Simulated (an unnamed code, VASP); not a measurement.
**Cross-check of Rb2H6Pt between VASP and the unnamed code**

One calculation is typed for both programs; each brings its own data sets. How far apart do they land? The cell is taken from a series of runs on this material, whose earlier steps may have relaxed, scaled, displaced or heated it; both programs get it as it stands.

Program: the unnamed code. Level of theory: plane waves, with VASP 6.6.1 beside it; G0W0 gap at LDA. Results are calculated unless marked as measured.

## Step 1: The structure

It takes space group Fm-3m (No. 225, cubic). Conventional cell: a = 8.522 Å, b = 8.522 Å, c = 8.522 Å, α = 90.00°, β = 90.00°, γ = 90.00°. Nearest to Rb lie 12 H at 3.05 Å. Nearest to H lie 1 Pt at 1.64 Å and 4 H at 2.32 Å and 4 Rb at 3.05 Å. Nearest to Pt lie 6 H at 1.64 Å. Farther neighbours are not listed.

## Step 2: unnamed code: G0W0 gap, LDA

The unnamed code runs on its default PAW (the set named soft_2) files.

Quasiparticle shifts depend on high empty states and on the cores, so they are the hardest test of two PAW sets.

input.yaml reads:

```yaml
crystal:
  lattice:
    - [0.0, 4.26079592, 4.26079592]
    - [4.26079592, 0.0, 4.26079592]
    - [4.26079592, 4.26079592, 0.0]
  atoms:
    - { symbol: Rb, position: [0.75, 0.75, 0.75] }
    - { symbol: Rb, position: [0.25, 0.25, 0.25] }
    - { symbol: H, position: [0.80730534, 0.80730534, 0.19269466] }
    - { symbol: H, position: [0.19269466, 0.80730534, 0.19269466] }
    - { symbol: H, position: [0.80730534, 0.19269466, 0.19269466] }
    - { symbol: H, position: [0.19269466, 0.19269466, 0.80730534] }
    - { symbol: H, position: [0.80730534, 0.19269466, 0.80730534] }
    - { symbol: H, position: [0.19269466, 0.80730534, 0.80730534] }
    - { symbol: Pt, position: [0.0, 0.0, 0.0] }
kpoints:
  mp_grid: { grid: [2, 2, 2] }
hamiltonian:
  xc: lda
scf:
  occupations: { method: fixed }
gw:
  n_empty_bands: 102
  ecut_chi: 114.29
  qp_bands: [v2, c2]
  qp_kpoints: [[0.5, 0.5, 0.0], [0.0, 0.0, 0.0]]
  screening: { model: contour_deformation }
```

Run with:

```
dft run input.yaml --threads 4 --pin off --max-ram 7372MiB --backend cpu --events-out ev --progress --plain --runs-dir out
```

Numbers of over 12 decimals in the logs are rounded to 6 here.

The program printed:

```text
Engine: dft, aarch64-unknown-linux-gnu
Pseudopotentials: kind: paw
Pseudopotential: Rb, paw, valence charge 9, recommended cutoff 420 eV (normal), Rb.paw
Pseudopotential: H, paw, valence charge 1, recommended cutoff 420 eV (normal), H.paw
Pseudopotential: Pt, paw, valence charge 18, recommended cutoff 420 eV (normal), Pt.paw
Functional definition: SPW92
  exchange = slater_x
  correlation = pw_c
Crystal: 9 atoms, lattice volume = 154.704 Å³
Basis set: ecut = 420 eV, 2975 PW (Γ)
Bands: 30, of which v1, the nominal top of the filled ones, is band 21 counted from 1 (20 counted from 0)
Symmetry: 48 space group operations
Space group: Fm-3m (ITA 225), of the structure as read, at distance tolerance 5.4e-5 Å
k-points: 3 of 8
Non-local potential: Rb, projectors of the file, l = 0: 3, l = 1: 2, l = 2: 2
Non-local potential: H, projectors of the file, l = 0: 2, l = 1: 1
Non-local potential: Pt, projectors of the file, l = 0: 3, l = 1: 2, l = 2: 2, l = 3: 1
PAW form: soft (Blöchl's): semilocal exchange-correlation on the pseudo side does not see the compensation charge
PAW frozen core: Rb, regenerated for the run's functional, and the local potential with it (the file was generated under x = pbe(κ = 0.804, μ = 0.219515), c = pbe(β = 0.066725))
PAW frozen core: Pt, regenerated for the run's functional, and the local potential with it (the file was generated under x = pbe(κ = 0.804, μ = 0.219515), c = pbe(β = 0.066725))
PAW one-centre angular grid: Rb, 110 points (default); XC on 64 Gauss nodes
PAW one-centre angular grid: H, 110 points (default); XC on 64 Gauss nodes
PAW one-centre angular grid: Pt, 590 points (default); XC on 64 Gauss nodes
Initial density: superposition of atomic densities (neutral atoms: chi_scale 0, normalization atom), corrected by the library's trained network
Initial wavefunctions: pseudopotential atomic-orbital guess
Functional: x = slater, c = lda
SCF iter   1: F=—  HF=-18684.012418 eV  |F-HF|=—  |Δ(HF+E_count)|=         —  Δρ=9.01e-3  dr2=9.16e-2  ethr=1.77e-3  ⟨swp⟩=5.0  Hψ=334  notcnv=0  defer=20
preconditioner: auto → Resta (q_TF=auto, 2.195 Å⁻¹)  ε∞=3.0  [insulator: Δε(μ)=3.685 eV  Ē_g=11.647 eV  n_scr=26 (ndim 8)  ℏωp=16.4 eV  f_vac=0.155  ε∞_Penn≈3.0]
SCF iter   2: F=—  HF=-18683.990906 eV  |F-HF|=—  |Δ(HF+E_count)|=   2.15e-2  Δρ=4.03e-3  dr2=2.24e-2  ethr=2.18e-4  ⟨swp⟩=2.0  Hψ=119  notcnv=0  defer=20
SCF iter   3: F=—  HF=-18683.986120 eV  |F-HF|=—  |Δ(HF+E_count)|=   4.79e-3  Δρ=1.85e-3  dr2=7.51e-3  ethr=5.32e-5  ⟨swp⟩=2.7  Hψ=116  notcnv=0  defer=21
SCF iter   4: F=—  HF=-18683.984642 eV  |F-HF|=—  |Δ(HF+E_count)|=   1.48e-3  Δρ=3.72e-4  dr2=1.62e-4  ethr=1.79e-5  ⟨swp⟩=2.0  Hψ=113  notcnv=0  defer=19
SCF iter   5: F=—  HF=-18683.984730 eV  |F-HF|=—  |Δ(HF+E_count)|=   8.80e-5  Δρ=6.79e-5  dr2=9.08e-6  ethr=3.85e-7  ⟨swp⟩=2.7  Hψ=133  notcnv=0  defer=18
SCF iter   6: F=—  HF=-18683.984729 eV  |F-HF|=—  |Δ(HF+E_count)|=   1.15e-6  Δρ=1.02e-5  dr2=1.86e-7  ethr=2.16e-8  ⟨swp⟩=2.7  Hψ=129  notcnv=0  defer=10
SCF iter   7: F=-18683.984729 eV  HF=-18683.984729 eV  |F-HF|=5.96e-9  |Δ(HF+E_count)|=   1.14e-7  Δρ=2.34e-6  dr2=1.24e-8  ethr=2.38e-10  ⟨swp⟩=10.7  Hψ=439  notcnv=0
SCF 1 converged in 7 iterations: F = -18683.984729 eV  dr2 = 1.24e-8
  greatest PAW one-centre occupation: 1.000 electrons in one spin orbital (limit 2), on the Pt atom at site 8 (counted from 0), in its partial waves of l = 0
NSCF: frozen V_eff on 3 k-points
G₀W₀ screening: q 1/3
[... further progress lines ...]
NSCF: frozen V_eff on 1 k-points
NSCF: frozen V_eff on 1 k-points
SCF converged after 7 iterations
Free energy (F): -18683.984729 eV
Harris-Foulkes:  -18683.984729 eV  (|F-HF|=5.96e-9)
Internal energy: -18683.984729 eV  (E = F + TS)
E sigma→0 (E₀):  -18683.984729 eV
Fermi energy:    1.527936 eV
--- Per-component energies (eV) ---
  E_band       = -667.164632
  E_kinetic    = 1101.659813
  E_local      = -4893.071209  (includes V_loc(G=0)·N_el)
  E_nonlocal   = 564.281109
  E_hartree    = 1790.844735
  E_xc         = -572.110066
  E_vxc        = -645.437670  (∫ρ·V_xc dr)
  E_paw        = -14225.882636  (= ΣΔE_a)
  E_vpaw       = -376.275417  (= ΣTr[D̂ρ^β])
  E_aug_tail   = -0.006747  (compensation charges beyond the density's cutoff)
  E_ewald      = -2450.706116
  E_core_change = 1.006388  (= ΣΔE_core)
  E_smearing   = -0.000000  (= −TS)
  E_closure    = 0.000000  (closes the sum)
  Σ components = -18683.984729   (vs F -18683.984729, Δ=0.00e0)
--- Band table (eV) ---
  k-point 0: bands = [... 17 lower, 0.7729, 1.2158, 1.2158, 1.2158, 6.0658, 7.0076, 7.0076, 10.1387, ... 5 higher]
  k-point 1: bands = [... 17 lower, 0.7542, 0.8191, 1.4776, 1.4776, 6.8403, 6.8403, 7.6921, 7.7907, ... 5 higher]
  k-point 2: bands = [... 17 lower, 0.7468, 0.7941, 1.5279, 1.5279, 5.2990, 7.5342, 8.2484, 8.4147, ... 5 higher]
--- G₀W₀: contour deformation, 6 samples at zero and on the imaginary axis and 1 off it, 8 q-points, 102 empty bands' worth ---
  eigenvalues of the whole cell's RPA ε∞ on this k-mesh (on a slab, of 1 + 4πα/V) = 2.8169, 2.8169, 2.8169; static W/v taken at q = 0 is 0.355003
    ik  band        ε_KS         Σx   Σc(E_QP)       V_xc       Z   E_QP_lin       E_QP  E_QP is
     0    20      1.2158   -15.2161     2.3748   -11.6400  0.7910    -0.0073     0.0146  root
     0    21      1.2158   -15.2161     2.3748   -11.6400  0.7910    -0.0073     0.0146  root
     0    22      6.0658    -3.9175    -3.1068    -8.1043  0.8396     7.1613     7.1458  root
     0    23      7.0076    -8.9176    -2.9519   -13.4916  0.8223     8.6673     8.6296  root
     2    20      1.5279   -15.9735     2.3834   -12.4064  0.7928     0.3240     0.3444  root
     2    21      1.5279   -15.9735     2.3834   -12.4064  0.7928     0.3240     0.3444  root
     2    22      5.2990    -7.2453    -2.5850   -11.0136  0.8318     6.4996     6.4823  root
     2    23      7.5342    -5.5232    -3.1764   -10.0926  0.8346     8.9554     8.9272  root
```

The job ended after 3.8 s (4 threads of Arm Neoverse V2, shared host; peak memory 0.43 GiB).

## Step 3: VASP: G0W0 gap, LDA

The same cell, functional (in two slightly different forms) and mesh now go to VASP, with its own data sets.

Lines of VASP's logs that name or quote its potential files are left out.

The run reads the wave functions of an earlier VASP run, which isn't shown here.

INCAR reads:

```
SYSTEM = Rb2H6Pt
PREC = Accurate
ENCUT = 340
ISMEAR = 0
SIGMA = 0.01
LREAL = .FALSE.
GGA = CA
NBANDS = 123
LASPH = .TRUE.
ALGO = EVGW0
NELMGW = 1
ENCUTGW = 114.29
NOMEGA = 64
PRECFOCK = Fast
NBANDSGW = 29
LWAVE = .FALSE.
LCHARG = .FALSE.
```

POSCAR reads:

```
Rb2H6Pt
1.0
    0.0000000000      4.2607959200      4.2607959200
    4.2607959200      0.0000000000      4.2607959200
    4.2607959200      4.2607959200      0.0000000000
Rb H Pt
2 6 1
Direct
    0.7500000000      0.7500000000      0.7500000000
    0.2500000000      0.2500000000      0.2500000000
    0.8073053400      0.8073053400      0.1926946600
    0.1926946600      0.8073053400      0.1926946600
    0.8073053400      0.1926946600      0.1926946600
    0.1926946600      0.1926946600      0.8073053400
    0.8073053400      0.1926946600      0.8073053400
    0.1926946600      0.8073053400      0.8073053400
    0.0000000000      0.0000000000      0.0000000000
```

KPOINTS reads:

```
Automatic mesh
0
Gamma
2 2 2
0 0 0
```

The projector-augmented-wave data sets are Rb_sv_GW, H_GW and Pt_sv_GW (LDA family, release 64).

Run with:

```
export OMP_NUM_THREADS=3
mpirun -np 1 vasp_std
```

The program printed:

```text
[banner, memory and clock lines left out]
running    1 mpi-ranks, on    1 nodes
 distrk:  each k-point on    1 cores,    1 groups
 distr:  one band on    1 cores,    1 groups
 Offloading initialized ...    1 GPUs detected
 POSCAR found type information on POSCAR RbH Pt
 POSCAR found :  3 types and       9 ions
|                                                                             |
|           W    W    AA    RRRRR   N    N  II  N    N   GGGG   !!!           |
|           W    W   A  A   R    R  NN   N  II  NN   N  G    G  !!!           |
|           W    W  A    A  R    R  N N  N  II  N N  N  G       !!!           |
|           W WW W  AAAAAA  RRRRR   N  N N  II  N  N N  G  GGG   !            |
|           WW  WW  A    A  R   R   N   NN  II  N   NN  G    G                |
|           W    W  A    A  R    R  N    N  II  N    N   GGGG   !!!           |
|                                                                             |
|     The default for ENCUTGWSOFT is different in this version of VASP.       |
|     please manually set ENCUTGWSOFT =114.29 in the INCAR file.              |
|                                                                             |

 LDA part: xc-table for (Slater(with rela. corr.)+CA(PZ))
 , standard interpolation
 found WAVECAR, reading the header
 POSCAR, INCAR and KPOINTS ok, starting setup
 FFT: planning ... GRIDC
 FFT: planning ... GRID_SOFT
 FFT: planning ... GRID
 reading WAVECAR
 the WAVECAR file was read successfully
 initial charge from wavefunction

 The Fermi energy was updated, please check that it is located mid-gap
 values below the HOMO (VB) or above the LUMO (CB) will cause erroneous energies
 E-fermi :   0.4801

 calculate exact exchange contribution
 the WAVEDER file was read successfully
energies w=
    0.000    0.000    1.602    0.000    3.200    0.000    4.792    0.000
    6.375    0.000    7.946    0.000    9.504    0.000   11.045    0.000
   12.569    0.000   14.075    0.000   15.561    0.000   17.028    0.000
   18.477    0.000   19.907    0.000   21.319    0.000   22.714    0.000
   24.095    0.000   25.462    0.000   26.817    0.000   28.162    0.000
   29.499    0.000   30.830    0.000   32.159    0.000   33.486    0.000
   34.815    0.000   36.149    0.000   37.490    0.000   38.842    0.000
   40.207    0.000   41.589    0.000   42.993    0.000   44.420    0.000
   45.877    0.000   47.367    0.000   48.896    0.000   50.469    0.000
   52.092    0.000   53.771    0.000   55.515    0.000   57.331    0.000
   59.230    0.000   61.221    0.000   63.317    0.000   65.531    0.000
   67.880    0.000   70.382    0.000   73.059    0.000   75.937    0.000
   79.044    0.000   82.417    0.000   86.099    0.000   90.142    0.000
   94.609    0.000   99.578    0.000  105.148    0.000  111.441    0.000
  118.618    0.000  126.885    0.000  136.517    0.000  147.889    0.000
  161.519    0.000  178.153    0.000  198.902    0.000  225.487    0.000
 responsefunction array rank=     444
 LDA part: xc-table for (Slater(with rela. corr.)+CA(PZ))
 , standard interpolation

 allocating  64 responsefunctions rank=   444
 shmem allocating  64 responsefunctions rank=   444
 response function shared by NCSHMEM nodes    1
 Doing            64  frequencies on each core in blocks of            64
NQ=   1    0.0000    0.0000    0.0000,
|.........|.........|.........|.........|.........|.........|.........|.........
 performed         55000 updates of chi_q(r,r)
 total number of BLAS operations         75.24 Gflops
NQ=   2    0.5000    0.0000    0.0000,
|.........|.........|.........|.........|.........|.........|.........|.........
 performed        146000 updates of chi_q(r,r)
 total number of BLAS operations        212.88 Gflops
NQ=   3    0.5000    0.5000    0.0000,
|.........|.........|.........|.........|.........|.........|.........|.........
 performed        230000 updates of chi_q(r,r)
 total number of BLAS operations        345.68 Gflops
 resolving degeneracies of screened two electron integrals

 calculate QP shifts <psi_nk| G(iteration)W_0 |psi_nk>: iteration 1
 entering main loop
```

Hardware: 1 × NVIDIA H100 80GB HBM3 (shared with other runs) with 1 MPI rank × 3 threads of AMD EPYC 7R13 (Zen 3), shared host.

Parts of OUTCAR (step 3):

```text
ion  position               nearest neighbor table
   1  0.750  0.750  0.750-
   2  0.250  0.250  0.250-
   3  0.807  0.807  0.193-   9 1.64
   4  0.193  0.807  0.193-   9 1.64
   5  0.807  0.193  0.193-   9 1.64
   6  0.193  0.193  0.807-   9 1.64
   7  0.807  0.193  0.807-   9 1.64
   8  0.193  0.807  0.807-   9 1.64
   9  0.000  0.000  0.000-   3 1.64   4 1.64   5 1.64   6 1.64   7 1.64   8 1.64

  LATTYP: Found a face centered cubic cell.
 ALAT       =     8.5215918400

 Subroutine GETGRP returns: Found 48 space group operations
 (whereof 48 operations were pure point group operations)

The static configuration has the point symmetry O_h .

 Found      3 irreducible k-points:

   k-points           NKPTS =      3   k-points in BZ     NKDIM =      8   number of bands    NBANDS=    123

   dimension x,y,z NGX =    36 NGY =   36 NGZ =   36
   dimension x,y,z NGXF=    72 NGYF=   72 NGZF=   72

   ENCUT  =  340.0 eV  24.99 Ry    5.00 a.u.   9.06  9.06  9.06*2*pi/ulx,y,z

   NELECT =      42.0000    total number of electrons

  energy-cutoff  :      340.00
  volume of cell :      154.70
      direct lattice vectors                 reciprocal lattice vectors
     0.000000000  4.260795920  4.260795920    -0.117348967  0.117348967  0.117348967
     4.260795920  0.000000000  4.260795920     0.117348967 -0.117348967  0.117348967
     4.260795920  4.260795920  0.000000000     0.117348967  0.117348967 -0.117348967

 k-points in reciprocal lattice and weights: Automatic mesh
   0.00000000  0.00000000  0.00000000       0.125
   0.50000000  0.00000000  0.00000000       0.500
   0.50000000  0.50000000  0.00000000       0.375

 E-fermi :   0.4801

 QP shifts <psi_nk| G(iteration)W_0 |psi_nk>: iteration 1
 for sc-GW calculations column KS-energies equals QP-energies in previous step
 and V_xc(KS)=  KS-energies - (<T + V_ion + V_H > + <T+V_H+V_ion>^1  + <V_x>^1)
 k-point   1 :       0.0000    0.0000    0.0000
  band No.  KS-energies  QP-energies   sigma(KS)   V_xc(KS)     V^pw_x(r,r')   Z            occupation Imag(sigma)
    ...
     18      -2.1879      -3.0389     -20.4697     -19.3819     -24.6471       0.7824       2.0000       0.4639
     19      -1.7010      -2.9978     -12.6746     -11.0615     -14.6233       0.8039       2.0000       0.3046
     20      -1.7010      -2.9978     -12.6746     -11.0615     -14.6233       0.8039       2.0000       0.3046
     21      -1.7010      -2.9978     -12.6746     -11.0615     -14.6233       0.8039       2.0000       0.3046
     22       3.1501       4.3500      -5.8750      -7.2882      -3.1348       0.8491       0.0000      -0.2736
     23       4.0486       5.7731      -9.3219     -11.4040      -6.8862       0.8282       0.0000      -0.2710
     24       4.0486       5.7731      -9.3219     -11.4040      -6.8862       0.8282       0.0000      -0.2710
     25       7.1982       8.6037      -6.0082      -7.6645      -3.0658       0.8486       0.0000      -0.4001
    ...

 k-point   2 :       0.5000    0.0000    0.0000
  band No.  KS-energies  QP-energies   sigma(KS)   V_xc(KS)     V^pw_x(r,r')   Z            occupation Imag(sigma)
    ...
     18      -2.2065      -3.0573     -20.4150     -19.3248     -24.5879       0.7805       2.0000       0.4647
     19      -2.0979      -3.4207     -12.2468     -10.6115     -14.1365       0.8089       2.0000       0.3053
     20      -1.4338      -2.7108     -13.0398     -11.4532     -15.0049       0.8048       2.0000       0.2969
     21      -1.4338      -2.7108     -13.0398     -11.4532     -15.0049       0.8048       2.0000       0.2969
     22       3.8843       5.4689      -9.2080     -11.1199      -6.8637       0.8289       0.0000      -0.2670
     23       3.8843       5.4689      -9.2080     -11.1199      -6.8637       0.8289       0.0000      -0.2670
     24       4.7625       6.1992      -6.6293      -8.3381      -3.8095       0.8408       0.0000      -0.2940
     25       4.8482       6.0084      -5.5377      -6.9062      -2.7976       0.8477       0.0000      -0.3311
    ...

 k-point   3 :       0.5000    0.5000    0.0000
  band No.  KS-energies  QP-energies   sigma(KS)   V_xc(KS)     V^pw_x(r,r')   Z            occupation Imag(sigma)
    ...
     18      -2.2138      -3.0609     -20.4107     -19.3180     -24.5880       0.7752       2.0000       0.4657
     19      -2.1242      -3.4262     -12.1467     -10.5324     -14.0365       0.8065       2.0000       0.3107
     20      -1.3839      -2.6673     -13.1673     -11.5776     -15.1339       0.8074       2.0000       0.2935
     21      -1.3839      -2.6673     -13.1673     -11.5776     -15.1339       0.8074       2.0000       0.2935
     22       2.3441       3.6162      -7.8460      -9.3660      -5.6409       0.8369       0.0000      -0.2402
     23       4.5869       6.1247      -6.9230      -8.7458      -4.1948       0.8436       0.0000      -0.2843
     24       5.2973       6.9542      -6.0700      -8.0386      -3.0984       0.8417       0.0000      -0.3112
     25       5.4635       7.2688     -11.3702     -13.5869      -8.9677       0.8144       0.0000      -0.3124
    ...
```

## Step 4: Side by side

Known differences besides the potentials themselves: the two LDA forms differ slightly; fixed occupations in the unnamed code, narrow Gaussian smearing in VASP; the cutoff is 420 eV in the unnamed code and 340 eV in VASP; VASP's log shows a relativistic correction to its local exchange, the unnamed code's none; the unnamed code integrates over frequency by contour deformation, VASP on a grid of NOMEGA points; the unnamed code's G0W0 levels solve the quasiparticle equation, VASP's are linearised. Total energies have different zeros and are not compared.

Compared:

| quantity | unnamed code | VASP | difference |
| --- | --- | --- | --- |
| G0W0 gap on the mesh (eV) | 6.14 | 6.28 | -0.15 |
| Kohn-Sham gap under it (eV) | 3.77 | 3.73 | +0.04 |

## Step 5: Outcome

| Item | Value |
| --- | --- |
| difference in G0W0 gap on the mesh (G0W0 gap, LDA) | -0.15 eV |

In words: The difference in G0W0 gap on the mesh is -0.15 eV (G0W0 gap, LDA). How closely two codes agree says nothing of how well the functional describes the real material.

## Rerun on a finer frequency grid

One setting of VASP's run of step 3 needs a second look, although the log doesn't warn of it: the frequency grid. The input set NOMEGA = 64 and nothing else about the grid, which reaches 225 eV with a spacing of 1.54 eV near 10 eV. A coarse grid also brings a wide broadening, because the default CSHIFT goes as OMEGAMAX/NOMEGA, and that shifts the quasiparticle levels.

The rerun takes more frequencies, sets the end of the grid's dense part (OMEGAMAX), and fixes CSHIFT so that grid and broadening can be tested one at a time. After a fresh ground state and empty bands, the GW step runs with these changes:

```diff
-NBANDS = 123
+NBANDS = 126
-NOMEGA = 64
+NOMEGA = 384
+MAXMEM = 1400
+OMEGAMAX = 30
+CSHIFT = 0.2
```

MAXMEM only caps each rank's memory. NBANDS is rounded up to a multiple of the ranks. Started by `mpirun -np 14 vasp_std`, it gives these band edges in OUTCAR:

```text
 k-point   3 :       0.5000    0.5000    0.0000
  band No.  KS-energies  QP-energies   sigma(KS)   V_xc(KS)     V^pw_x(r,r')   Z            occupation Imag(sigma)
    ...
     21      -1.3839      -2.5830     -13.0977     -11.5776     -15.1339       0.7889       2.0000       0.0350
     22       2.3441       3.5019      -7.9701      -9.3660      -5.6409       0.8294       0.0000      -0.0303
```

One finer run alone wouldn't show convergence, so it is part of a series:

| run | NOMEGA | OMEGAMAX (eV) | CSHIFT (eV) | spacing near 10 eV (eV) | gap (eV) |
| --- | --- | --- | --- | --- | --- |
| first run | 64 | default | default | 1.54 | 6.284 |
| the same again | 64 | default | default | 1.54 | 6.285 |
| test | 192 | 30 | 0.4 | 0.30 | 6.085 |
| test | 192 | 30 | 0.2 | 0.30 | 6.092 |
| rerun | 384 | 30 | 0.2 | 0.15 | 6.085 |

Doubling the grid from 192 to 384 points moves the gap by 7 meV. Halving the broadening from 0.4 to 0.2 eV moves it by 7 meV. The rerun is thus converged in the frequency integration to about 0.02 eV. The first run was on 1 × NVIDIA H100 80GB HBM3 (shared with other runs) with 1 MPI rank × 3 threads of AMD EPYC 7R13 (Zen 3), shared host. The new runs used another build of VASP 6.6.1, on 14 MPI ranks of AMD EPYC (Zen 3) in a virtual machine, shared host.

The quasiparticle gap on this mesh is 6.08 eV, not 6.28 eV: the first grid put it 0.20 eV (3 %) too high. The GW correction to the starting gap is +2.36 eV in place of +2.56 eV. Any other number that rests on VASP's first quasiparticle levels is still that of the coarse grid. The reruns keep the bands, response cutoff and k mesh of the first, so they say nothing about convergence in those.

Beside the unnamed code, whose run is unchanged:

| quantity (eV) | unnamed code | VASP, first | VASP, rerun | difference, first | difference, rerun |
| --- | --- | --- | --- | --- | --- |
| G0W0 gap | 6.14 | 6.28 | 6.08 | -0.15 | +0.05 |

The two programs' G0W0 gaps were 0.15 eV apart, and now are 0.05 eV apart. Most of the first difference came from VASP's frequency grid.

[Lines on the potential files, build, host, timing and source positions are cut from VASP's logs without a mark.]

[Logs are printed without paths, hosts, clocks, repeated set-up lines and the standing remarks that a program may print on its own settings, such as how far it seeks lower states.]

[Hosts, paths, dates, database ids (printed as entryN), source tags and the programs' standing remarks are cut or masked in the printed files.]
